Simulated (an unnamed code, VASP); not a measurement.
## Si3As: VASP beside the unnamed code

Contents of INCAR:

```
SYSTEM = Si3As
ALGO     = Normal         ! electronic algorithm
EDIFF    = 1E-6           ! SCF threshold, eV
EDIFFG   = -0.04          ! ionic threshold
ENCUT    = 600            ! plane-wave cutoff, eV
GGA      = PE             ! functional
IBRION   = 2              ! ionic algorithm
ISIF     = 3              ! what is computed and relaxed
ISMEAR   = 0              ! smearing method
LASPH    = .TRUE.         ! aspherical terms in the spheres
LCHARG   = .FALSE.        ! write CHGCAR
LREAL    = .FALSE.        ! projectors in reciprocal space
LWAVE    = .FALSE.        ! write WAVECAR
NELM     = 80             ! most SCF steps
NSW      = 90             ! ionic steps
PREC     = Accurate       ! precision mode
SIGMA    = 0.1            ! smearing width, eV
```

KPOINTS

```
k-points
0
G
  6 6 6
  0 0 0
```

POSCAR

```
Si3As
1.0
    0.0000000000      3.1408403266      3.1408403266
    3.1408403266      0.0000000000      3.1408403266
    3.1408403266      3.1408403266      0.0000000000
Si As
3 1
Direct
    0.2500000000      0.2500000000      0.2500000000
    0.5000000000      0.5000000000      0.5000000000
    0.7500000000      0.7500000000      0.7500000000
    0.0000000000      0.0000000000      0.0000000000
```

Input for the unnamed code:

```yaml
crystal:
  lattice:
    - [0.0, 3.1408403266, 3.1408403266]
    - [3.1408403266, 0.0, 3.1408403266]
    - [3.1408403266, 3.1408403266, 0.0]
  atoms:
    - { symbol: Si, position: [0.25, 0.25, 0.25] }
    - { symbol: Si, position: [0.5, 0.5, 0.5] }
    - { symbol: Si, position: [0.75, 0.75, 0.75] }
    - { symbol: As, position: [0.0, 0.0, 0.0] }
basis:
  ecutwfc: 420
kpoints:
  mp_grid: { grid: [6, 6, 6] }
hamiltonian:
  xc: pbe
scf:
  occupations: { method: gaussian, width: 0.1 }
  lower_state_search: "off"
output:
  forces: true
  stress: true
  eigenvalues: true
relax:
  adjacent_minimum: "off"
  f_tol: 0.04
  max_steps: 70
  cell: { stress_tol: 0.4 }
```

Alike in both runs: task relaxation of cell and atoms; functional PBE; k mesh 6 × 6 × 6; occupations gaussian, width 0.1 eV; no spin polarisation.

|  | VASP | unnamed code |
| --- | --- | --- |
| version | VASP 6.6.1 | unnamed code |
| potentials or method | VASP PAW PBE potentials, release 64 (Si, As) | scalar-relativistic, plane waves, PAW |
| plane-wave cutoff (eV) | 600 | 420 |
| valence electrons in the cell | 17 | 27 |

The unnamed code gave:

| Item | Value |
| --- | --- |
| gap on the k mesh at the Fermi level, each at its own relaxed structure (eV) | none |
| relaxed volume (Å³/atom) | 16.10 |
| relaxed length of the cell vector where the two differ most in proportion (Å) | 4.499 |

Problem. Which values does VASP return?

Solution. gap on the k mesh at the Fermi level, each at its own relaxed structure (eV): none; relaxed volume (Å³/atom): 16.07; relaxed length of the cell vector where the two differ most in proportion (Å): 4.497.

A gap of «none» marks a metal or a gap that the smearing closes. VASP's potentials hold 17 valence electrons a cell and the unnamed code's 27, so a difference there can come from the potentials and not from the codes.

Noted on VASP's run: too few bands were computed for a metal, which may touch its energy and stress.

Cost of the runs:

- unnamed code: 2.4 s of wall time on 1 thread of an AMD EPYC 9R45 (Zen 5), started by `dft run input.yaml --threads 1 --pin off --max-ram 2560MiB --backend cpu --events-out ev --progress --plain --runs-dir out`.

Each run was timed once on a host shared with other jobs, which can slow it. The unnamed code's time covers its whole relaxation, of 4 steps. The unnamed code was a development build.

Follow-up:

The output of the VASP run above holds a warning:

```
Your highest band is occupied at some k-points! Unless you are
performing a calculation for an insulator or semiconductor, without
unoccupied bands, you have included TOO FEW BANDS!! Please increase
the parameter NBANDS in file INCAR to ensure that the highest band
is unoccupied at all k-points. It is always recommended to include
a few unoccupied bands to accelerate the convergence of
molecular-dynamics runs (even for insulators or semiconductors),
since the presence of unoccupied bands improves wavefunction
prediction and helps to suppress 'band-crossings'.
```

With 12 bands the highest one wasn't always empty. A run without an empty band can't tell whether further states should be occupied, and if they should, its results are off.

So the calculation was run again with this line in the INCAR, all else as before:

```
NBANDS = 18
```

The warning no longer appears.

|  | first run | second run |
| --- | --- | --- |
| relaxed volume per atom (Å³) | 16.07 | 16.11 |
| relaxed length of the first cell vector (Å) | 4.497 | 4.500 |

Here the values hardly move, which could only be known by checking.

Both runs used VASP 6.6.1, the later one in a build with local bug fixes.
